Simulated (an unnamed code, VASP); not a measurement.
# Cross-check of PtSe2 between VASP and the unnamed code

One calculation is typed for both programs; each brings its own data sets. How far apart do they land? The cell is taken from a series of runs on this material, whose earlier steps may have relaxed, scaled, displaced or heated it; both programs get it as it stands.

Method: plane waves, with VASP 6.6.1 beside it; PBE, in the unnamed code.

### Step 1. Starting point

The cell holds 3 atoms: 1 Pt and 2 Se. Cell: a = 3.636 Å, b = 3.745 Å, c = 30.460 Å, α = 90.0°, β = 90.0°, γ = 119.0°. Vacuum lies along c.

### Step 2. The unnamed code: zone-centre phonons, PBE

The unnamed code runs on its PAW soft_1 files.

Second derivatives magnify differences that forces hide, and they need a tight electronic threshold.

input.yaml reads:

```yaml
crystal:
  lattice:
    - [3.6356522759, 0.0, 0.0]
    - [-1.817826138, 3.2745099195, 0.0]
    - [0.0, 0.0, 30.46]
  atoms:
    - { symbol: Pt, position: [0.3411343501, 0.6822687003, 0.3282994091] }
    - { symbol: Se, position: [0.6627661582, 0.3255323165, 0.3751887215] }
    - { symbol: Se, position: [0.6627661582, 0.3255323165, 0.2814100966] }
  periodic: [true, true, false]
kpoints:
  mp_grid: { grid: [15, 15, 1] }
hamiltonian:
  xc: pbe
  pseudopotentials: { kind: paw, paw: { folder: soft_1 } }
scf:
  occupations: { method: methfessel_paxton, width: 0.2 }
output:
  eigenvalues: true
phonons:
  method: dfpt
```

Run with:

```console
> dft run input.yaml --threads 4 --pin off --max-ram 16384MiB --backend cpu --events-out ev --progress --plain --runs-dir out
```

Numbers of over 12 decimals in the logs are rounded to 6 here.

The program printed:

```text
Warning: crystal.symmetry: narrowed to the stabiliser of the run's FFT grids — unitary ops 4 → 2. A phonons.method: dfpt run fills in the rows of the dynamical matrix that it does not solve by its symmetry operations, which is exact only for operations that map its FFT grids onto themselves: filled in by any other, the frequencies could depend on the order in which like atoms are typed, or, by more than the grids' own error, on where the crystal sits among the grids' points. Excluded: 2 operations. The run can therefore solve more perturbations, solve them on more k-points, or both, and cost more. [rest of the remark cut]
Engine: dft, aarch64-unknown-linux-gnu
Pseudopotentials: kind: paw
Pseudopotential: Pt, paw, valence charge 18, recommended cutoff 420 eV (normal), soft_1/Pt.paw
Pseudopotential: Se, paw, valence charge 16, recommended cutoff 420 eV (normal), soft_1/Se.paw
Functional definition: PBE
  parameter kappa = 0.804
  parameter beta = 0.066725
  exchange = pbe_x(kappa = kappa, mu = beta*pi^2/3)
  correlation = pbe_c(beta = beta)
Crystal: 3 atoms, lattice volume = 362.626 Å³
Basis set: ecut = 420 eV, 7101 PW (Γ), exchange–correlation on 54×54×432 points (8 copies of the dense FFT grid, shifted against one another)
Bands: 30, of which v1, the nominal top of the filled ones, is band 25 counted from 1 (24 counted from 0)
Symmetry: 4 space group operations
k-points: 64 of 225 (irreducible under 2 space group operations, time reversal used)
Non-local potential: Pt, projectors of the file, l = 0: 3, l = 1: 2, l = 2: 2, l = 3: 1
Non-local potential: Se, projectors of the file, l = 0: 2, l = 1: 2, l = 2: 3, l = 3: 1
PAW form: soft (Blöchl's): semilocal exchange-correlation on the pseudo side does not see the compensation charge
PAW one-centre angular grid: Pt, 590 points (default); XC on 64 Gauss nodes
PAW one-centre angular grid: Se, 590 points (default); XC on 64 Gauss nodes
Initial density: superposition of atomic densities (neutral atoms: chi_scale 0, normalization atom)
Initial wavefunctions: pseudopotential atomic-orbital guess
Functional: x = pbe(κ = 0.804, μ = 0.219515), c = pbe(β = 0.066725)
SCF iter   1: F=—  HF=-23463.206503 eV  |F-HF|=—  |Δ(HF+E_count)|=         —  Δρ=2.74e-2  dr2=2.94e0  ethr=3.10e-3  ⟨swp⟩=11.4  Hψ=10931  notcnv=0
preconditioner: auto → LDOS  [metal: Δε(μ)=0.005 eV  Ē_g=8.744 eV  σ=0.200 eV  W_gap=0.02  n_scr=24 (ndim 8)  ℏωp=9.1 eV  f_vac=0.783  D(μ)=2.40/eV (n_scr^D=10)  β→1.0]
SCF iter   2: F=—  HF=-23462.762745 eV  |F-HF|=—  |Δ(HF+E_count)|=   4.44e-1  S|Δr|=    0.00e0  Δρ=8.34e-3  dr2=2.26e-1  ethr=3.10e-3  ⟨swp⟩=3.0  Hψ=5053  notcnv=0  defer=1
SCF iter   3: F=—  HF=-23462.703705 eV  |F-HF|=—  |Δ(HF+E_count)|=   5.90e-2  S|Δr|=    0.00e0  Δρ=3.27e-3  dr2=4.94e-2  ethr=4.52e-4  ⟨swp⟩=3.0  Hψ=4457  notcnv=0  defer=1
SCF iter   4: F=—  HF=-23462.690012 eV  |F-HF|=—  |Δ(HF+E_count)|=   1.37e-2  S|Δr|=    0.00e0  Δρ=1.11e-3  dr2=5.99e-3  ethr=9.89e-5  ⟨swp⟩=4.0  Hψ=5168  notcnv=0  defer=1
SCF iter   5: F=—  HF=-23462.688981 eV  |F-HF|=—  |Δ(HF+E_count)|=   1.03e-3  S|Δr|=    0.00e0  Δρ=1.54e-4  dr2=1.03e-4  ethr=1.20e-5  ⟨swp⟩=2.5  Hψ=3014  notcnv=0  defer=1
SCF iter   6: F=—  HF=-23462.689038 eV  |F-HF|=—  |Δ(HF+E_count)|=   5.69e-5  S|Δr|=    0.00e0  Δρ=3.82e-5  dr2=7.99e-6  ethr=2.06e-7  ⟨swp⟩=3.3  Hψ=4160  notcnv=0  defer=1
SCF iter   7: F=—  HF=-23462.689043 eV  |F-HF|=—  |Δ(HF+E_count)|=   4.70e-6  S|Δr|=    0.00e0  Δρ=6.82e-6  dr2=2.13e-7  ethr=1.60e-8  ⟨swp⟩=3.1  Hψ=3348  notcnv=0  defer=1
SCF iter   8: F=—  HF=-23462.689141 eV  |F-HF|=—  |Δ(HF+E_count)|=   9.85e-5  S|Δr|=    0.00e0  Δρ=1.93e-6  dr2=2.74e-8  ethr=4.25e-10  ⟨swp⟩=4.2  Hψ=4924  notcnv=0  defer=1
SCF iter   9: F=—  HF=-23462.689141 eV  |F-HF|=—  |Δ(HF+E_count)|=   5.68e-8  S|Δr|=    0.00e0  Δρ=5.49e-7  dr2=3.60e-9  ethr=5.48e-11  ⟨swp⟩=3.5  Hψ=4212  notcnv=0  defer=1
SCF iter  10: F=—  HF=-23462.689141 eV  |F-HF|=—  |Δ(HF+E_count)|=   1.58e-8  S|Δr|=    0.00e0  Δρ=2.30e-7  dr2=3.19e-10  ethr=7.20e-12  ⟨swp⟩=3.1  Hψ=3062  notcnv=0  defer=1
SCF iter  11: F=—  HF=-23462.689141 eV  |F-HF|=—  |Δ(HF+E_count)|=   2.22e-9  S|Δr|=    0.00e0  Δρ=8.19e-8  dr2=3.73e-11  ethr=1.00e-12  ⟨swp⟩=3.1  Hψ=3326  notcnv=0  defer=1
SCF iter  12: F=-23462.689141 eV  HF=-23462.689141 eV  |F-HF|=3.64e-11  |Δ(HF+E_count)|=  8.55e-10  S|Δr|=    0.00e0  Δρ=1.68e-8  dr2=1.41e-12  ethr=1.00e-12  ⟨swp⟩=15.2  Hψ=13780  notcnv=0
SCF 1 converged in 12 iterations: F = -23462.689141 eV  dr2 = 1.41e-12
  greatest PAW one-centre occupation: 1.000 electrons in one spin orbital (limit 2), on the Pt atom at site 0 (counted from 0), in its partial waves of l = 0
DFPT response loops at Γ: preconditioner auto → none (partly filled bands, converged f_vac=0.785); β = 0.50; Broyden in place of MSR1
SCF converged after 12 iterations
Stability not checked: this state was not tested for a lower state beside it, because cold or Methfessel-Paxton smearing, or corrected tetrahedra, fill the levels in a way that the test cannot read (fill_not_monotonic; see scf.lower_state_search)
Free energy (F): -23462.689141 eV
Harris-Foulkes:  -23462.689141 eV  (|F-HF|=3.64e-11)
Internal energy: -23462.687204 eV  (E = F + TS)
E sigma→0 (E₀):  -23462.688657 eV
Entropy (-TS):   -0.001938 eV (-0.646 meV/atom)
Fermi energy:    -4.655932 eV
--- Per-component energies (eV) ---
  E_band       = -1840.816298
  E_kinetic    = 814.605845
  E_local      = -124947.995504  (includes V_loc(G=0)·N_el)
  E_nonlocal   = -502.802349
  E_hartree    = 61970.344091
  E_xc         = -400.225267
  E_vxc        = -449.028582  (∫ρ·V_xc dr)
  E_paw        = -13745.281826  (= ΣΔE_a)
  E_vpaw       = -696.284110  (= ΣTr[D̂ρ^β])
  E_aug_tail   = 0.000370  (compensation charges beyond the density's cutoff)
  E_ewald      = 53348.667436
  E_smearing   = -0.001938  (= −TS)
  E_closure    = -0.000000  (closes the sum)
  Σ components = -23462.689141   (vs F -23462.689141, Δ=0.00e0)
--- Band table (eV; the first three rows and the last of 64) ---
  k-point 0: bands = [... 21 lower, -7.0406, -5.8676, -4.2923, -4.2179, -4.0241, -3.7450, -2.3064, -0.4394, ... 1 higher]
  k-point 1: bands = [... 21 lower, -7.1038, -5.8255, -4.4324, -4.2437, -4.2021, -3.8503, -2.0171, -0.3843, ... 1 higher]
  k-point 2: bands = [... 21 lower, -7.2877, -5.7715, -4.8479, -4.5493, -4.1377, -4.1121, -1.4067 (-1.4067°), -0.2309, ... 1 higher]
  k-point 63: bands = [... 21 lower, -8.0521, -7.0575, -6.6934, -5.6457, -4.2188, -3.4423, -0.4688, 1.3376, ... 1 higher]
  ° read free of the cell's end (the report's vacuum.weakly_bound_levels)
--- Phonons (Γ-DFPT): 9 representative perturbations + reference, on 64 of 225 k-points (Σ response iterations 44) ---
  ASR residual: 5.850e-5 → 0.000e0 eV/Å²; symmetrization residual: 2.752e-5 eV/Å²
  The last average, over the group as it would stand without the narrowing to the FFT grids, took up to 5.004e-6 eV/Å² of the zone centre's force constants
  ASR residual per site (eV/Å²): 5.85e-5 3.47e-5 1.51e-5
  Γ frequencies (cm⁻¹): 0.00 0.00 0.00 89.81 98.54 98.87 114.13 130.58 189.38
  non-analytic LO–TO correction: not included (Born effective charges unavailable; polar crystals: no LO–TO splitting at Γ)
```

Run time: 4.5 min. Hardware: 4 threads of Arm Neoverse V1, shared host; peak memory 2.4 GiB.

[end of part 1 of 2]

[Lines on the potential files, build, host, timing and source positions are cut from VASP's logs without a mark.]

[Logs are printed without paths, hosts, clocks, repeated set-up lines and the standing remarks that a program may print on its own settings, such as how far it seeks lower states.]

[Hosts, paths, dates, database ids (printed as entryN), source tags and the programs' standing remarks are cut or masked in the printed files.]

[VASP runs that did not converge can be left out without a line of their own.]
